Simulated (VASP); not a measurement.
Input of a VASP 6.6.1 run:

The input INCAR:

```
SYSTEM = B3As
ALGO = Normal
EDIFF = 1E-6
EDIFFG = -0.04
ENCUT = 600
GGA = PE
IBRION = 2
ISIF = 3
ISMEAR = 0
LASPH = .TRUE.
LCHARG = .FALSE.
LREAL = .FALSE.
LWAVE = .FALSE.
NELM = 60
NSW = 90
PREC = Accurate
SIGMA = 0.1
```

The input KPOINTS:

```
k-points
0
G
  6 6 6
  0 0 0
```

Contents of POSCAR:

```
B3As
1.0
    0.0000000000      3.0142193300      3.0142193300
    3.0142193300      0.0000000000      3.0142193300
    3.0142193300      3.0142193300      0.0000000000
B As
3 1
Direct
    0.2500000000      0.2500000000      0.2500000000
    0.7500000000      0.7500000000      0.7500000000
    0.5000000000      0.5000000000      0.5000000000
    0.0000000000      0.0000000000      0.0000000000
```

Potentials or basis: VASP PAW PBE potentials, release 64 (B, As).

The run is started by

```sh
$ cat potpaw_PBE.64/B/POTCAR potpaw_PBE.64/As/POTCAR > POTCAR
$ mpirun -np 1 vasp_std > vasp.out
```

(1) What does it give for the relaxed volume?

(2) What does it give for the space group after relaxing (to 0.05 Å)?

(3) Predict the relaxed cell.

Results:

(1) 9.72 Å³/atom.

(2) Fm-3m (No. 225).

(3) a = 3.802 Å, b = 3.802 Å, c = 3.802 Å, α = 60.00°, β = 60.00°, γ = 60.00°.

Caveat: the volume moved by over 15 % at a fixed basis, so the end points are rough.

The PBE cell relaxation behind this (4 atoms in its input) took 34 s of wall time on one MPI rank of Intel Xeon 8259CL. The host was shared with other jobs.

Follow-up:

There is a warning in the output of the VASP run above:

```
Your highest band is occupied at some k-points! Unless you are
performing a calculation for an insulator or semiconductor, without
unoccupied bands, you have included TOO FEW BANDS!! Please increase
the parameter NBANDS in file INCAR to ensure that the highest band
is unoccupied at all k-points. It is always recommended to include
a few unoccupied bands to accelerate the convergence of
molecular-dynamics runs (even for insulators or semiconductors),
since the presence of unoccupied bands improves wavefunction
prediction and helps to suppress 'band-crossings'.
```

With 11 bands the highest one wasn't always empty. A run without an empty band can't tell whether further states should be occupied, and if they should, its results are off.

The run was repeated with this line in the INCAR, and nothing else changed:

```
NBANDS = 17
```

The warning no longer appears.

|  | first run | second run |
| --- | --- | --- |
| relaxed volume per atom (Å³) | 9.72 | 9.71 |
| relaxed length of the first cell vector (Å) | 3.802 | 3.802 |

Here the values hardly move, which could only be known by checking.

Both runs used VASP 6.6.1, the later one in a build with local bug fixes. The second took 32 s on one core of an Intel Xeon 6975P-C, on a shared host.
